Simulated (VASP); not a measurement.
# B (P-3m1) in VASP: further runs

Runs on B. Level: PBE. Tasks: single point, relaxation of cell and atoms.

Everything below comes from runs of VASP 6.6.1. Logs are shortened: lines on timing, memory, paths and dates and some standing lists are left out, and cuts for length are marked.

## (1) The cell of the first run

The structure is trigonal, space group P-3m1 (No. 164). The conventional cell has a = 2.372 Å, b = 2.372 Å, c = 9.275 Å, α = 90.00°, β = 90.00°, γ = 120.00°. B (site symmetry -3m) has 14 B at 1.93 to 2.67 Å within 2.7 Å. B (site symmetry 3m) has 12 B at 1.90 to 2.37 Å within 2.5 Å. Within 2.5 Å of B (site symmetry 3m) lie 12 B at 1.90 to 2.37 Å. Within 2.5 Å of B (site symmetry 3m) lie 12 B at 1.87 to 2.37 Å.

The cell was generated, and may not be a known phase.

## (2) Single point, PBE

INCAR

```
SYSTEM = B
ALGO = Normal
EDIFF = 1E-6
ENCUT = 520
GGA = PE
ISIF = 2
ISMEAR = 0
LASPH = .TRUE.
LCHARG = .FALSE.
LREAL = .FALSE.
LWAVE = .FALSE.
NBANDS = 20
NELM = 60
PREC = Accurate
SIGMA = 0.1
```

KPOINTS

```
k-points
0
G
  18 18 4
  0 0 0
```

POSCAR

```
B
1.0
    2.3722803912      0.0000000000      0.0000000000
   -1.1861401956      2.0544550837      0.0000000000
    0.0000000000      0.0000000000      9.2745322329
B
7
Direct
    0.0000000000      0.0000000000      0.0000000000
    0.3333333333      0.6666666667      0.1460692016
    0.0000000000      0.0000000000      0.2875553785
    0.6666666667      0.3333333333      0.4311698205
    0.3333333333      0.6666666667      0.5688301795
    0.0000000000      0.0000000000      0.7124446215
    0.6666666667      0.3333333333      0.8539307984
```

Potentials or basis: VASP PAW PBE potentials, release 64 (B).

On the command line:

```console
cat potpaw_PBE.64/B/POTCAR > POTCAR
mpirun -np 1 vasp_std > vasp.out
```

OUTCAR:

```text
SYSTEM = B
   EDIFF = 1E-6
   ENCUT = 520
   GGA = PE
   ISIF = 2
   ISMEAR = 0
   LASPH = .TRUE.
   LREAL = .FALSE.
   NELM = 60
   PREC = Accurate

 ion  position               nearest neighbor table
   1  0.000  0.000  0.000-   2 1.93   7 1.93   7 1.93   2 1.93   7 1.93   2 1.93
   2  0.333  0.667  0.146-   3 1.90   3 1.90   3 1.90   1 1.93   1 1.93   1 1.93
   3  0.000  0.000  0.288-   2 1.90   2 1.90   2 1.90   4 1.91   4 1.91   4 1.91
   4  0.667  0.333  0.431-   5 1.87   5 1.87   5 1.87   3 1.91   3 1.91   3 1.91
   5  0.333  0.667  0.569-   4 1.87   4 1.87   4 1.87   6 1.91   6 1.91   6 1.91
   6  0.000  0.000  0.712-   7 1.90   7 1.90   7 1.90   5 1.91   5 1.91   5 1.91
   7  0.667  0.333  0.854-   6 1.90   6 1.90   6 1.90   1 1.93   1 1.93   1 1.93

  LATTYP: Found a hexagonal cell.
 ALAT       =     2.3722803912
 C/A-ratio  =     3.9095430149

  Lattice vectors:

 A1 = (   2.3722803912,   0.0000000000,   0.0000000000)
 A2 = (  -1.1861401956,   2.0544550837,   0.0000000000)
 A3 = (   0.0000000000,   0.0000000000,   9.2745322329)

Analysis of symmetry for initial positions (statically):
=====================================================================
 Subroutine PRICEL returns:
 Original cell was already a primitive cell.

 Routine SETGRP: Setting up the symmetry group for a
 hexagonal supercell.

 Subroutine GETGRP returns: Found 12 space group operations
 (whereof 12 operations were pure point group operations)
 out of a pool of 24 trial point group operations.

The static configuration has the point symmetry D_3d.

Analysis of symmetry for dynamics (positions and initial velocities):
=====================================================================
 Subroutine PRICEL returns:
 Original cell was already a primitive cell.

 Routine SETGRP: Setting up the symmetry group for a
 hexagonal supercell.

 Subroutine GETGRP returns: Found 12 space group operations
 (whereof 12 operations were pure point group operations)
 out of a pool of 24 trial point group operations.

The dynamic configuration has the point symmetry D_3d.

 Subroutine INISYM returns: Found 12 space group operations
 (whereof 12 operations are pure point group operations),
 and found     1 'primitive' translations

----------------------------------------------------------------------------------------

                                     Primitive cell

  volume of cell :      45.2017

  direct lattice vectors                    reciprocal lattice vectors
     2.372280391  0.000000000  0.000000000     0.421535331  0.243373537  0.000000000
    -1.186140196  2.054455084  0.000000000     0.000000000  0.486747074  0.000000000
     0.000000000  0.000000000  9.274532233     0.000000000  0.000000000  0.107822149

  length of vectors
     2.372280391  2.372280391  9.274532233     0.486747074  0.486747074  0.107822149

  position of ions in fractional coordinates (direct lattice)
     0.000000000  0.000000000  0.000000000
     0.333333333  0.666666667  0.146069202
     0.000000000  0.000000000  0.287555379
     0.666666667  0.333333333  0.431169821
     0.333333333  0.666666667  0.568830179
     0.000000000  0.000000000  0.712444621
     0.666666667  0.333333333  0.853930798

  ion indices of the primitive-cell ions
   primitive index   ion index
                 1           1
                 2           2
                 3           3
                 4           4
                 5           5
                 6           6
                 7           7

----------------------------------------------------------------------------------------

 KPOINTS: k-points

Automatic generation of k-mesh.
 Grid dimensions read from file:
 generate k-points for:   18   18    4

 Generating k-lattice:

  Cartesian coordinates                     Fractional coordinates (reciprocal lattice)
     0.023418630  0.013520752  0.000000000     0.055555556  0.000000000  0.000000000
     0.000000000  0.027041504  0.000000000     0.000000000  0.055555556  0.000000000
     0.000000000  0.000000000  0.026955537     0.000000000  0.000000000  0.250000000

  Length of vectors
     0.027041504  0.027041504  0.026955537

  Shift w.r.t. Gamma in fractional coordinates (k-lattice)
     0.000000000  0.000000000  0.000000000

 Subroutine IBZKPT returns following result:
 ===========================================

 Found    138 irreducible k-points:

 Following reciprocal coordinates:
            Coordinates               Weight
  0.000000  0.000000  0.000000      1.000000
  0.055556  0.000000  0.000000      6.000000
  0.111111  0.000000  0.000000      6.000000
  0.166667  0.000000  0.000000      6.000000
  0.222222  0.000000  0.000000      6.000000
  0.277778  0.000000  0.000000      6.000000
[... 16 lines left out ...]
  0.333333  0.111111  0.000000     12.000000
  0.388889  0.111111  0.000000     12.000000
 [... further k-points ...]
   k-points           NKPTS =    138   k-points in BZ     NKDIM =    138   number of bands    NBANDS=     20
   number of dos      NEDOS =    301   number of ions     NIONS =      7
   total plane-waves  NPLWV =  22680
   dimension x,y,z NGX =    18 NGY =   18 NGZ =   70
   dimension x,y,z NGXF=    36 NGYF=   36 NGZF=  140
   ions per type =               7
   NGX,Y,Z   is equivalent  to a cutoff of  12.61, 12.61, 12.55 a.u.
   NGXF,Y,Z  is equivalent  to a cutoff of  25.23, 25.23, 25.09 a.u.
 SYSTEM =  B
   PREC   = accura    normal or accurate (medium, high low for compatibility)
   ISTART =      0    job   : 0-new  1-cont  2-samecut
   ICHARG =      2    charge: 1-file 2-atom 10-const
   ISPIN  =      1    spin polarized calculation?
   LNONCOLLINEAR =      F non collinear calculations
   LSORBIT =      F    spin-orbit coupling
   LASPH  =      T    aspherical Exc in radial PAW
   ENCUT  =  520.0 eV  38.22 Ry    6.18 a.u.   4.41  4.41 17.24*2*pi/ulx,y,z
   NELM   =     60;   NELMIN=  2; NELMDL= -5     # of ELM steps
   EDIFF  = 0.1E-05   stopping-criterion for ELM
   LREAL  =      F    real-space projection
   EDIFFG = 0.1E-04   stopping-criterion for IOM
   NSW    =      0    number of steps for IOM
   IBRION =     -1    ionic relax: 0-MD 1-quasi-New 2-CG
   NFREE  =      0    steps in history (QN), initial steepest desc. (CG)
   ISIF   =      2    stress and relaxation
   ISYM   =      2    0-nonsym 1-usesym 2-fastsym
   POTIM  = 0.5000    time-step for ionic-motion
   TEBEG  =    0.0;   TEEND  =   0.0 temperature during run
   PSTRESS=    0.0 pullay stress
   NELECT =      21.0000    total number of electrons
   NUPDOWN=      -1.0000    fix difference up-down
   EMIN   =  10.00;   EMAX   =-10.00  energy-range for DOS
   EFERMI =   0.00;   METHOD = LEGACY
   ISMEAR =     0;   SIGMA  =   0.10  broadening in eV -4-tet -1-fermi 0-gaus
   EFERMI_NEDOS =   21; number of points for ismear=-14 and -15
   IALGO  =     38    algorithm
   IMIX   =      4    mixing-type and parameters
     AMIX     =   0.40;   BMIX     =  1.00
     AMIX_MAG =   1.60;   BMIX_MAG =  1.00
  volume/ion in A,a.u.               =       6.46        43.58
  Fermi-wavevector in a.u.,A,eV,Ry     =   1.267933  2.396046 21.873468  1.607655
  Thomas-Fermi vector in A             =   2.401055
   LORBIT       =      0    0 simple, 1 ext, 2 COOP (PROOUT), +10 PAW based schemes
   GGA     = PE    functional components
   LHFCALC =     F    Hartree Fock is set to
   AEXX    =    0.0000 exact exchange contribution
   IVDW    =     0    specifies the selected vdW correction
   LEPSILON=     F    determine dielectric tensor
   LRPA    =     F    only Hartree local field effects (RPA)
 non-spin polarized calculation
 Gauss-broadening in eV      SIGMA  =   0.10
  energy-cutoff  :      520.00
  volume of cell :       45.20
 maximum number of plane-waves:      1248
 NGX is ok and might be reduce to    18
   NGX =  9   NGY =  9   NGZ = 35

 number of electron      20.9999999 magnetization

 Free energy of the ion-electron system (eV)
  ---------------------------------------------------
  ext. energy  EPLUGINS =         0.00000000
  ---------------------------------------------------
  free energy    TOTEN  =       -38.53600703 eV

  energy without entropy =      -38.52785304  energy(sigma->0) =      -38.53193003

 E-fermi :   8.6312     XC(G=0): -12.5651

 val. band max:        8.6217486579   @ k =  -0.1111   0.3333   0.2500
 cond. band min:       8.6561751345   @ k =   0.2222   0.0000   0.5000
 fundamental gap:      0.0344264765
 Fermi energy:         8.6311901312

 k-point     1 :       0.0000    0.0000    0.0000
  band No.  band energies     occupation
      1      -8.7094      2.00000
      2      -7.3398      2.00000
      3      -7.3110      2.00000
      4      -3.2441      2.00000
      5      -3.1816      2.00000
      6       2.9188      2.00000
[... 12 lines left out ...]
     19      18.9090      0.00000
     20      19.0128      0.00000

 k-point     2 :       0.0556    0.0000    0.0000
  band No.  band energies     occupation
      1      -8.6206      2.00000
      2      -7.2515      2.00000
      3      -7.2227      2.00000
      4      -3.1575      2.00000
      5      -3.0953      2.00000
      6       3.0059      2.00000
[... 12 lines left out ...]
     19      18.6547      0.00000
     20      19.2401      0.00000
[... 465 lines left out ...]
      3      -2.7640      2.00000
      4       0.8477      2.00000
      5       0.9805      2.00000
      6       2.2233      2.00000
[... 12 lines left out ...]
     19      15.5638      0.00000
     20      19.0113      0.00000

 k-point    24 :       0.3889    0.1111    0.0000
  band No.  band energies     occupation
      1      -2.7851      2.00000
      2      -1.5623      2.00000
      3      -1.4901      2.00000
      4       0.2890      2.00000
      5       1.1467      2.00000
      6       1.3516      2.00000
[... 12 lines left out ...]
     19      14.7078      0.00000
     20      19.6103      0.00000

 [... further k-points ...]

------------------------ aborting loop because EDIFF is reached ----------------------------------------

  FORCE on cell =-STRESS in cart. coord.  units (eV):
  Direction    XX          YY          ZZ          XY          YZ          ZX
  --------------------------------------------------------------------------------------
  -------------------------------------------------------------------------------------
  Total       -0.0352551     -0.0352551      0.0164891      0.0000000      0.0000000      0.0000000
  in kB       -1.2496183     -1.2496183      0.5844572      0.0000000      0.0000000      0.0000000
  external PRESSURE =      -0.6382598 kB  Pullay stress =       0.0000000 kB

 VOLUME and BASIS-vectors are now :
 -----------------------------------------------------------------------------
  energy-cutoff  :      520.00
  volume of cell :       45.20
      direct lattice vectors                 reciprocal lattice vectors
     2.372280391  0.000000000  0.000000000     0.421535331  0.243373537  0.000000000
    -1.186140196  2.054455084  0.000000000     0.000000000  0.486747074  0.000000000
     0.000000000  0.000000000  9.274532233     0.000000000  0.000000000  0.107822149

 POSITION                                       TOTAL-FORCE (eV/Angst)
 -----------------------------------------------------------------------------------
      0.00000      0.00000      0.00000         0.000000      0.000000      0.000000
     -0.00000      1.36964      1.35472        -0.000000     -0.000000      0.000539
      0.00000      0.00000      2.66694         0.000000     -0.000000      0.000445
      1.18614      0.68482      3.99890        -0.000000      0.000000     -0.002756
     -0.00000      1.36964      5.27563         0.000000     -0.000000      0.002756
      0.00000      0.00000      6.60759        -0.000000      0.000000     -0.000445
      1.18614      0.68482      7.91981         0.000000      0.000000     -0.000539
 -----------------------------------------------------------------------------------
    total drift:                               -0.000000      0.000000      0.000000

  FREE ENERGIE OF THE ION-ELECTRON SYSTEM (eV)
  ---------------------------------------------------
  free  energy   TOTEN  =       -38.5360070299 eV

  energy  without entropy=      -38.5278530362  energy(sigma->0) =      -38.53193003
```

It took 80 s on 1 thread of Intel Xeon Platinum 8488C (Sapphire Rapids), shared host; peak memory 0.21 GiB.

Results:

- Free energy: -38.5360 eV
- Pressure: -0.1 GPa
- Band gap on the k mesh: zero (an odd number of electrons rules out a gap without spin polarisation)

Forces on the atoms (eV/Å):
```
B    0.000  0.000  0.000
B    0.000  0.000  0.001
B    0.000  0.000  0.000
B    0.000  0.000 -0.003
B    0.000  0.000  0.003
B    0.000  0.000  0.000
B    0.000  0.000 -0.001
```

Levels at points of the mesh, in eV from the Fermi level:
| k point | band 8 | band 9 | band 10 | band 11 | band 12 | band 13 |
| --- | --- | --- | --- | --- | --- | --- |
| (0.00, 0.00, 0.00) | 6.03 | 6.03 | 6.29 | 6.29 | 7.14 | 7.40 |
| (0.50, 0.00, 0.00) | -5.02 | -3.67 | -2.95 | 0.58 | 1.15 | 2.14 |
| (0.00, 0.00, 0.50) | 4.99 | 5.96 | 5.96 | 6.67 | 6.67 | 6.76 |
| (0.50, 0.00, 0.50) | -5.76 | -2.73 | -2.18 | -0.29 | 0.92 | 1.04 |

(Continued in part 2 of 2.)

The gap in the log of VASP goes by the Fermi energy; the results here count the filled bands.
